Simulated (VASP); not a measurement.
# Band gap of Cs2InAgCl6 at several levels of theory, part 3 of 3

How does the band gap of Cs2InAgCl6 depend on the functional? The starting structure is a measured crystal structure from the Crystallography Open Database. The atoms were first relaxed with LDA in that cell, in a run that isn't shown, and the relaxed structure is the one below. Meshes and data sets differ where the inputs say so.

VASP 6.6.1.

Results so far: LDA 0.719 eV; PBE 0.947 eV; r2SCAN 1.456 eV; LDA+U (Ag d 5 eV) 1.358 eV; r2SCAN+U (Ag d 2.5 eV) 1.856 eV.

## (8) Bands with LDA + spin-orbit coupling

Level of this step: LDA, spin-orbit coupling; plane waves and PAW (Cs_sv, In_d, Ag, Cl) (VASP).

Spin-orbit coupling is switched on in this step.

INCAR reads:

```
SYSTEM = Cs2InAgCl6
PREC = Accurate
ENCUT = 350
EDIFF = 1E-06
NELM = 100
ISMEAR = 0
SIGMA = 0.03
LREAL = .FALSE.
ALGO = Normal
GGA = CA
LNONCOLLINEAR = .TRUE.
MAGMOM = 0 0 0 0 0 0 0 0 0 0 0 0 0 0 0 0 0 0 0 0 0 0 0 0 0 0 0 0 0 0
NBANDS = 104
GGA_COMPAT = .FALSE.
LASPH = .TRUE.
LSORBIT = .TRUE.
LMAXMIX = 4
LORBIT = 11
LWAVE = .FALSE.
LCHARG = .FALSE.
KPAR = 8
NCORE = 2
```

POSCAR reads:

```
Cs2InAgCl6
1.0
    0.0000000000      5.2345000000      5.2345000000
    5.2345000000      0.0000000000      5.2345000000
    5.2345000000      5.2345000000      0.0000000000
Cs In Ag Cl
2 1 1 6
Direct
    0.7500000000      0.7500000000      0.7500000000
    0.2500000000      0.2500000000      0.2500000000
    0.0000000000      0.0000000000      0.0000000000
    0.5000000000      0.5000000000      0.5000000000
    0.7569838055      0.7569838055      0.2430161945
    0.2430161945      0.2430161945      0.7569838055
    0.7569838055      0.2430161945      0.7569838055
    0.2430161945      0.7569838055      0.7569838055
    0.2430161945      0.7569838055      0.2430161945
    0.7569838055      0.2430161945      0.2430161945
```

KPOINTS reads:

```
Automatic mesh
0
Gamma
4 4 4
0 0 0
```

KPOINTS_OPT reads:

```
Line mode
8
Line-mode
Reciprocal
  0.00000000   0.00000000   0.00000000 GAMMA
  0.50000000   0.00000000   0.50000000 X

  0.50000000   0.00000000   0.50000000 X
  0.50000000   0.25000000   0.75000000 W

  0.50000000   0.25000000   0.75000000 W
  0.37500000   0.37500000   0.75000000 K

  0.37500000   0.37500000   0.75000000 K
  0.00000000   0.00000000   0.00000000 GAMMA

  0.00000000   0.00000000   0.00000000 GAMMA
  0.50000000   0.50000000   0.50000000 L

  0.50000000   0.50000000   0.50000000 L
  0.62500000   0.25000000   0.62500000 U

  0.62500000   0.25000000   0.62500000 U
  0.50000000   0.25000000   0.75000000 W

  0.50000000   0.25000000   0.75000000 W
  0.50000000   0.50000000   0.50000000 L

  0.50000000   0.50000000   0.50000000 L
  0.37500000   0.37500000   0.75000000 K

  0.62500000   0.25000000   0.62500000 U
  0.50000000   0.00000000   0.50000000 X
```

Potentials, in the order of the species: Cs_sv, In_d, Ag and Cl (LDA family, release 64).

On the command line:

```bash
$ mpirun -np 16 vasp_ncl
```

The log of the run:

```text
[... set-up lines as in an earlier step ...]
 entering main loop
       N       E                     dE             d eps       ncg     rms          rms(c)
DAV:   1     0.624564141965E+03    0.62456E+03   -0.29377E+04  1664   0.111E+03
DAV:   2     0.485221635983E+02   -0.57604E+03   -0.55137E+03  1936   0.286E+02
DAV:   3    -0.342749843586E+02   -0.82797E+02   -0.81934E+02  2088   0.135E+02
DAV:   4    -0.382471454122E+02   -0.39722E+01   -0.39486E+01  2072   0.331E+01
[...]
DAV:  11    -0.369525727633E+02   -0.28832E-04   -0.39494E-04  2472   0.182E-01    0.622E-02
DAV:  12    -0.369525776647E+02   -0.49014E-05   -0.10274E-04  2448   0.821E-02    0.253E-02
DAV:  13    -0.369525779181E+02   -0.25339E-06   -0.91905E-06  2520   0.241E-02
   1 F= -.36952578E+02 E0= -.36952578E+02  d E =-.114000E-19  mag=     0.0000    -0.0000    -0.0000
 Start KPOINTS_OPT (optional k-point list driver)
k-point batch [1-8\80]
       N       E                     dE             ncg
DAV:   1     0.155685194077E+04   -0.30828E+04     1664
DAV:   2    -0.298508479286E+04   -0.45419E+04     1912
DAV:   3    -0.363743985273E+04   -0.65236E+03     2000
DAV:   4    -0.367183226302E+04   -0.34392E+02     2024
DAV:   5    -0.367374986277E+04   -0.19176E+01     2448
DAV:   6    -0.367379383235E+04   -0.43970E-01     2360
DAV:   7    -0.367379504983E+04   -0.12175E-02     2528
DAV:   8    -0.367379507025E+04   -0.20414E-04     2320
DAV:   9    -0.367379507079E+04   -0.53952E-06     1584
[...]
k-point batch [73-80\80]
       N       E                     dE             ncg
DAV:   1     0.160359681412E+04   -0.88996E+04     1672
DAV:   2    -0.302627546794E+04   -0.46299E+04     1944
DAV:   3    -0.366507249868E+04   -0.63880E+03     1968
DAV:   4    -0.369975603918E+04   -0.34684E+02     2160
DAV:   5    -0.370137268602E+04   -0.16166E+01     2344
DAV:   6    -0.370142339837E+04   -0.50712E-01     2384
DAV:   7    -0.370142439877E+04   -0.10004E-02     2408
DAV:   8    -0.370142442224E+04   -0.23475E-04     2376
DAV:   9    -0.370142442276E+04   -0.51660E-06     1632
```

The job ended after 3.4 min (16 MPI ranks of AMD EPYC 7R43, shared host; peak memory 8.2 GiB; 54 min of CPU time).

OUTCAR, selected parts (step 8):

```text
  Total       -4.8325865     -4.8325865     -4.8325865      0.0000000     -0.0000000     -0.0000000
  in kB      -26.9919717    -26.9919717    -26.9919717      0.0000000     -0.0000000     -0.0000000
  external PRESSURE =     -26.9919717 kB  Pullay stress =       0.0000000 kB

 POSITION                                       TOTAL-FORCE (eV/Angst)
 -----------------------------------------------------------------------------------
      7.85175      7.85175      7.85175        -0.000000     -0.000000     -0.000000
      2.61725      2.61725      2.61725        -0.000000      0.000000     -0.000000
      0.00000      0.00000      0.00000        -0.000000     -0.000000     -0.000000
      5.23450      5.23450      5.23450        -0.000000     -0.000000     -0.000000
      5.23450      5.23450      7.92486        -0.000000      0.000000     -0.010960
      5.23450      5.23450      2.54414        -0.000000      0.000000      0.010960
      5.23450      7.92486      5.23450        -0.000000     -0.010960     -0.000000
      7.92486      5.23450      5.23450        -0.010960      0.000000     -0.000000
      5.23450      2.54414      5.23450        -0.000000      0.010960     -0.000000
      2.54414      5.23450      5.23450         0.010960      0.000000     -0.000000
 -----------------------------------------------------------------------------------
    total drift:                               -0.000000     -0.000000     -0.000000

  FREE ENERGIE OF THE ION-ELECTRON SYSTEM (eV)
  ---------------------------------------------------
  free  energy   TOTEN  =       -36.9525779181 eV

  energy  without entropy=      -36.9525779181  energy(sigma->0) =      -36.95257792

 magnetization (x)
# of ion       s       p       d       tot
------------------------------------------
    1        0.000  -0.000  -0.000  -0.000
    2        0.000  -0.000  -0.000  -0.000
    3        0.000   0.000   0.000   0.000
    4        0.000  -0.000   0.000   0.000
    5       -0.000   0.000   0.000   0.000
    6        0.000   0.000   0.000   0.000
    7       -0.000   0.000   0.000  -0.000
    8        0.000   0.000   0.000   0.000
    9        0.000  -0.000   0.000  -0.000
   10        0.000   0.000   0.000   0.000
--------------------------------------------------
tot         -0.000   0.000  -0.000   0.000

 magnetization (y)
# of ion       s       p       d       tot
------------------------------------------
    1        0.000   0.000   0.000   0.000
    2        0.000   0.000   0.000   0.000
    3       -0.000  -0.000   0.000  -0.000
    4        0.000   0.000   0.000   0.000
    5        0.000  -0.000   0.000  -0.000
    6       -0.000  -0.000   0.000  -0.000
    7        0.000   0.000   0.000   0.000
    8        0.000   0.000   0.000   0.000
    9        0.000   0.000   0.000   0.000
   10       -0.000   0.000   0.000   0.000
--------------------------------------------------
tot          0.000  -0.000   0.000   0.000

 magnetization (z)
# of ion       s       p       d       tot
------------------------------------------
    1        0.000   0.000   0.000   0.000
    2        0.000   0.000   0.000   0.000
    3       -0.000  -0.000   0.000  -0.000
    4        0.000   0.000   0.000   0.000
    5        0.000   0.000   0.000   0.000
    6        0.000   0.000   0.000   0.000
    7        0.000   0.000   0.000   0.000
    8        0.000  -0.000   0.000  -0.000
    9        0.000   0.000   0.000   0.000
   10        0.000  -0.000   0.000  -0.000
--------------------------------------------------
tot          0.000  -0.000   0.000   0.000

[... 1 part as in an earlier step ...]

[... 2 further parts left out ...]
[key lines of the parts left out:]
E-fermi :   1.3907
```

LDA + spin-orbit coupling gives a direct gap of 0.704 eV. The least gap is -0.015 eV from that of LDA.

## (9) Bands with r2SCAN + spin-orbit coupling

Changes to INCAR since step 8:

```diff
@@ -9,3 +9,4 @@
 ALGO = Normal
-GGA = CA
+METAGGA = R2SCAN
+LASPH = .TRUE.
 LNONCOLLINEAR = .TRUE.
@@ -14,3 +15,2 @@
 GGA_COMPAT = .FALSE.
-LASPH = .TRUE.
 LSORBIT = .TRUE.
```

POSCAR is that of step 8.

KPOINTS is that of step 8.

KPOINTS_OPT is that of step 8.

Potentials, in the order of the species: Cs_sv, In_d, Ag and Cl (PBE family, release 64).

On the command line:

```bash
$ mpirun -np 16 vasp_ncl
```

The log of the run:

```text
[... set-up lines as in an earlier step ...]
 entering main loop
       N       E                     dE             d eps       ncg     rms          rms(c)
DAV:   1     0.514274378169E+03    0.51427E+03   -0.29949E+04  1664   0.113E+03
DAV:   2    -0.785808699904E+02   -0.59286E+03   -0.56727E+03  1952   0.293E+02
DAV:   3    -0.164062823363E+03   -0.85482E+02   -0.84587E+02  2088   0.138E+02
DAV:   4    -0.168179903619E+03   -0.41171E+01   -0.40916E+01  2072   0.340E+01
[...]
DAV:  13    -0.147221934416E+03   -0.50037E-04   -0.88157E-05  2152   0.485E-02    0.406E-02
DAV:  14    -0.147221940882E+03   -0.64662E-05   -0.23888E-05  1976   0.360E-02    0.103E-02
DAV:  15    -0.147221940324E+03    0.55832E-06   -0.19751E-06  1736   0.708E-03
   1 F= -.14722194E+03 E0= -.14722194E+03  d E =-.317597E-22  mag=    -0.0000    -0.0000    -0.0000
 Start KPOINTS_OPT (optional k-point list driver)
k-point batch [1-8\80]
       N       E                     dE             ncg
DAV:   1     0.160220757982E+04   -0.30375E+04     1664
DAV:   2    -0.321824899140E+04   -0.48205E+04     1944
DAV:   3    -0.387392780632E+04   -0.65568E+03     1960
DAV:   4    -0.390678992686E+04   -0.32862E+02     2048
DAV:   5    -0.390849535274E+04   -0.17054E+01     2496
DAV:   6    -0.390853271842E+04   -0.37366E-01     2576
DAV:   7    -0.390853354699E+04   -0.82857E-03     2584
DAV:   8    -0.390853357039E+04   -0.23400E-04     2456
DAV:   9    -0.390853357130E+04   -0.90976E-06     1784
[...]
k-point batch [73-80\80]
       N       E                     dE             ncg
DAV:   1     0.165139250760E+04   -0.88518E+04     1680
DAV:   2    -0.324975236531E+04   -0.49011E+04     1952
DAV:   3    -0.389963766545E+04   -0.64989E+03     1968
DAV:   4    -0.393139271704E+04   -0.31755E+02     2152
DAV:   5    -0.393285336891E+04   -0.14607E+01     2496
DAV:   6    -0.393288891550E+04   -0.35547E-01     2600
DAV:   7    -0.393288955825E+04   -0.64275E-03     2536
DAV:   8    -0.393288958067E+04   -0.22420E-04     2392
DAV:   9    -0.393288958142E+04   -0.75309E-06     1752
```

Elapsed: 14 min, on 16 MPI ranks; peak memory 9.9 GiB; 3.7 h of CPU time.

OUTCAR, selected parts (step 9):

```text
  Total        0.3129509      0.3129509      0.3129509     -0.0000000     -0.0000000     -0.0000000
  in kB        1.7479590      1.7479590      1.7479590     -0.0000000     -0.0000000     -0.0000000
  external PRESSURE =       1.7479590 kB  Pullay stress =       0.0000000 kB

 POSITION                                       TOTAL-FORCE (eV/Angst)
 -----------------------------------------------------------------------------------
      7.85175      7.85175      7.85175         0.000000      0.000000      0.000000
      2.61725      2.61725      2.61725        -0.000000      0.000000     -0.000000
      0.00000      0.00000      0.00000         0.000000      0.000000      0.000000
      5.23450      5.23450      5.23450        -0.000000     -0.000000     -0.000000
      5.23450      5.23450      7.92486         0.000000      0.000000      0.114572
      5.23450      5.23450      2.54414         0.000000      0.000000     -0.114572
      5.23450      7.92486      5.23450         0.000000      0.114572      0.000000
      7.92486      5.23450      5.23450         0.114572      0.000000      0.000000
      5.23450      2.54414      5.23450         0.000000     -0.114572      0.000000
      2.54414      5.23450      5.23450        -0.114572      0.000000      0.000000
 -----------------------------------------------------------------------------------
    total drift:                               -0.000000     -0.000000     -0.000000

  FREE ENERGIE OF THE ION-ELECTRON SYSTEM (eV)
  ---------------------------------------------------
  free  energy   TOTEN  =      -147.2219403236 eV

  energy  without entropy=     -147.2219403236  energy(sigma->0) =     -147.22194032

 magnetization (x)
# of ion       s       p       d       tot
------------------------------------------
    1       -0.000  -0.000   0.000  -0.000
    2       -0.000  -0.000   0.000  -0.000
    3       -0.000   0.000   0.000  -0.000
    4       -0.000   0.000   0.000  -0.000
    5        0.000   0.000   0.000   0.000
    6        0.000   0.000   0.000   0.000
    7       -0.000   0.000   0.000  -0.000
    8       -0.000   0.000   0.000  -0.000
    9       -0.000   0.000   0.000  -0.000
   10       -0.000   0.000   0.000  -0.000
--------------------------------------------------
tot         -0.000   0.000   0.000   0.000

 magnetization (y)
# of ion       s       p       d       tot
------------------------------------------
    1        0.000   0.000   0.000   0.000
    2       -0.000   0.000   0.000  -0.000
    3        0.000  -0.000   0.000   0.000
    4        0.000   0.000   0.000   0.000
    5       -0.000   0.000   0.000  -0.000
    6       -0.000   0.000   0.000  -0.000
    7       -0.000   0.000   0.000  -0.000
    8        0.000   0.000   0.000   0.000
    9        0.000   0.000   0.000   0.000
   10        0.000   0.000   0.000   0.000
--------------------------------------------------
tot         -0.000   0.000   0.000   0.000

 magnetization (z)
# of ion       s       p       d       tot
------------------------------------------
    1       -0.000   0.000   0.000  -0.000
    2       -0.000   0.000   0.000  -0.000
    3       -0.000  -0.000   0.000  -0.000
    4       -0.000   0.000   0.000  -0.000
    5        0.000   0.000   0.000   0.000
    6        0.000   0.000   0.000   0.000
    7        0.000   0.000   0.000   0.000
    8       -0.000   0.000   0.000  -0.000
    9        0.000   0.000   0.000   0.000
   10       -0.000   0.000   0.000  -0.000
--------------------------------------------------
tot          0.000   0.000   0.000   0.000

[... 2 parts as in an earlier step ...]

[... 1 further part left out ...]
[key lines of the parts left out:]
E-fermi :   1.3724
```

r2SCAN + spin-orbit coupling gives a direct gap of 1.437 eV. The least gap is -0.019 eV from that of r2SCAN.

## (10) Bands with TB-mBJ + spin-orbit coupling

Changes to INCAR since step 9:

```diff
@@ -4,3 +4,3 @@
 EDIFF = 1E-06
-NELM = 100
+NELM = 150
 ISMEAR = 0
@@ -9,3 +9,3 @@
 ALGO = Normal
-METAGGA = R2SCAN
+METAGGA = MBJ
 LASPH = .TRUE.
```

POSCAR is that of step 9.

KPOINTS is that of step 9.

KPOINTS_OPT is that of step 9.

On the command line:

```bash
$ mpirun -np 16 vasp_ncl
```

The log of the run:

```text
[... set-up lines as in an earlier step ...]
 entering main loop
       N       E                     dE             d eps       ncg     rms          rms(c)
DAV:   1     0.217575905786E+04    0.21758E+04   -0.29347E+04  1664   0.110E+03
DAV:   2     0.158869524061E+04   -0.58706E+03   -0.56149E+03  1952   0.288E+02
DAV:   3     0.150097476413E+04   -0.87720E+02   -0.86776E+02  2096   0.136E+02
DAV:   4     0.149694119229E+04   -0.40336E+01   -0.40133E+01  2120   0.332E+01
[...]
DAV:   8     0.149663952028E+04    0.79862E+00   -0.78781E-01  2040   0.547E+00    0.327E+01
DAV:   9     0.149891868326E+04    0.22792E+01   -0.12064E+00  1872   0.641E+00    0.366E+01
DAV:  10     0.150562284041E+04    0.67042E+01   -0.42074E+00  1936   0.116E+01    0.532E+01
[... 130 further cycles ...]
DAV: 141     0.166818325436E+04   -0.45549E+03   -0.53819E+03  3208   0.298E+02    0.402E+03
DAV: 142     0.132382177190E+04   -0.34436E+03   -0.39581E+03  3328   0.598E+02    0.561E+03
DAV: 143     0.201521180374E+04    0.69139E+03   -0.12131E+04  2568   0.451E+03    0.814E+02
[...]
DAV: 149     0.229238237828E+04    0.14791E+02   -0.14702E+03  2296   0.681E+02    0.583E+02
DAV: 150     0.229783956274E+04    0.54572E+01   -0.10433E+03  2192   0.274E+02
 [... a notice as in an earlier step ...]

   1 F= 0.22978396E+04 E0= 0.22978410E+04  d E =-.294729E-02  mag=    -0.0000     0.0000     0.0000
 Start KPOINTS_OPT (optional k-point list driver)
k-point batch [1-8\80]
       N       E                     dE             ncg
DAV:   1     0.250231374779E+05    0.20383E+05     3248
DAV:   2     0.140456807013E+05   -0.10977E+05     3328
DAV:   3     0.961329286349E+04   -0.44324E+04     3328
DAV:   4     0.718539186617E+04   -0.24279E+04     3328
[...]
DAV:   8     0.380973800440E+04   -0.37510E+03     3328
DAV:   9     0.356948850408E+04   -0.24025E+03     3328
DAV:  10     0.341514976860E+04   -0.15434E+03     3320
[... 124 further cycles ...]
DAV: 135     0.302374422089E+04   -0.54600E-04     1696
DAV: 136     0.302374417600E+04   -0.44889E-04     1672
DAV: 137     0.302374413962E+04   -0.36375E-04     1672
DAV: 138     0.302374410971E+04   -0.29911E-04     1624
[...]
DAV: 142     0.302374403199E+04   -0.14465E-04     1616
DAV: 143     0.302374402023E+04   -0.11764E-04     1600
DAV: 144     0.302374401031E+04   -0.99112E-05     1600
```

It took 31 min on 16 MPI ranks.

The log as kept lacks single lines of electronic cycles.

The electronic loop used up its NELM cycles without converging; the time limit then cut what followed.

## (11) Comparison

| level | ended | gap (eV) | least direct gap (eV) | mesh | core minutes |
| --- | --- | --- | --- | --- | --- |
| LDA | converged | 0.719 | 0.719 | 4×4×4 | 19.7 |
| PBE | converged | 0.947 | 0.947 | 4×4×4 | 19.5 |
| r2SCAN | converged | 1.456 | 1.456 | 4×4×4 | 43.5 |
| TB-mBJ | not converged | - | - | 4×4×4 | 118.0 |
| LDA+U (Ag d 5 eV) | converged | 1.358 | 1.358 | 4×4×4 | 15.2 |
| r2SCAN+U (Ag d 2.5 eV) | converged | 1.856 | 1.856 | 4×4×4 | 43.2 |
| LDA + spin-orbit coupling | converged | 0.704 | 0.704 | 4×4×4 | 54.4 |
| r2SCAN + spin-orbit coupling | converged | 1.437 | 1.437 | 4×4×4 | 225.0 |
| TB-mBJ + spin-orbit coupling | not converged, then cut off | - | - | 4×4×4 | 497.0 |

Core minutes are wall time times ranks of the run shown, on a shared host.

## (12) What came out

```
gap, LDA                          : 0.719 eV
gap, PBE                          : 0.947 eV
gap, r2SCAN                       : 1.456 eV
gap, LDA+U (Ag d 5 eV)            : 1.358 eV
gap, r2SCAN+U (Ag d 2.5 eV)       : 1.856 eV
gap, LDA + spin-orbit coupling    : 0.704 eV
gap, r2SCAN + spin-orbit coupling : 1.437 eV
```

In words: Without spin-orbit coupling the gap of Cs2InAgCl6 runs from 0.719 eV (LDA) to 1.856 eV (r2SCAN+U (Ag d 2.5 eV)). Spin-orbit coupling changes the LDA gap by -0.015 eV. Spin-orbit coupling changes the r2SCAN gap by -0.019 eV. These are gaps between Kohn-Sham or generalised Kohn-Sham levels of a static lattice, without excitons or temperature. No result to use came from TB-mBJ and TB-mBJ + spin-orbit coupling. Further runs on this material are not shown.

## Getting the failed run to converge

The band run in step 10 didn't reach self-consistency before its time ran out. Late in its longest cycle it stood at:

```text
DAV: 148     0.227759187103E+04    0.70157E+02   -0.16708E+03  2416   0.614E+02    0.168E+03
DAV: 149     0.229238237828E+04    0.14791E+02   -0.14702E+03  2296   0.681E+02    0.583E+02
DAV: 150     0.229783956274E+04    0.54572E+01   -0.10433E+03  2192   0.274E+02
```

The first run and the new tries:

| run | outcome | wall time |
| --- | --- | --- |
| first run | out of time | 31 min |
| the same settings | not converged after 150 cycles | 33 min |
| gentler mixing of the density and more electronic steps | not converged after 500 cycles | 55 min |
| the data sets Cs_sv_GW + In_d_GW + Ag_sv_GW + Cl_GW at 520 eV and more electronic steps | converged after 56 cycles | 22 min |

The first run was on 16 MPI ranks of AMD EPYC 7R43 (Zen 3), shared host. The new runs used another build of VASP 6.6.1, on 32 MPI ranks of AMD EPYC (Zen 3) in a virtual machine, shared host. The input that worked differs from the first in these lines:

```diff
-ENCUT = 350
+ENCUT = 520
-NELM = 150
+NELM = 300
-NBANDS = 104
```

Started by `mpirun -np 32 vasp_ncl`, it ends with:

```text
DAV:  54     0.150820019067E+04    0.28281E-04   -0.74324E-09  1144   0.237E-03    0.414E-04
DAV:  55     0.150820019938E+04    0.87077E-05   -0.61171E-09  1144   0.233E-03    0.913E-04
DAV:  56     0.150820019946E+04    0.81742E-07   -0.53554E-09  1144   0.209E-03
   1 F= 0.15082002E+04 E0= 0.15082002E+04  d E =-.599612E-24  mag=    -0.0000    -0.0000     0.0000
```

Among its results: gap 2.309 eV. The run that converged has the data sets Cs_sv_GW, In_d_GW, Ag_sv_GW and Cl_GW in place of Cs_sv, In_d, Ag and Cl. Gentler mixing on the first data sets didn't help. The new run's energies have another zero than those of runs on the first data sets. A cycle that is hard to converge can have several self-consistent states close together, and this doesn't show that it found the lowest.

[Lines on the potential files, build, host, timing and source positions are cut from VASP's logs without a mark.]

[Logs are printed without paths, hosts, clocks, repeated set-up lines and the standing remarks that a program may print on its own settings, such as how far it seeks lower states.]

[Hosts, paths, dates, database ids (printed as entryN), source tags and the programs' standing remarks are cut or masked in the printed files.]
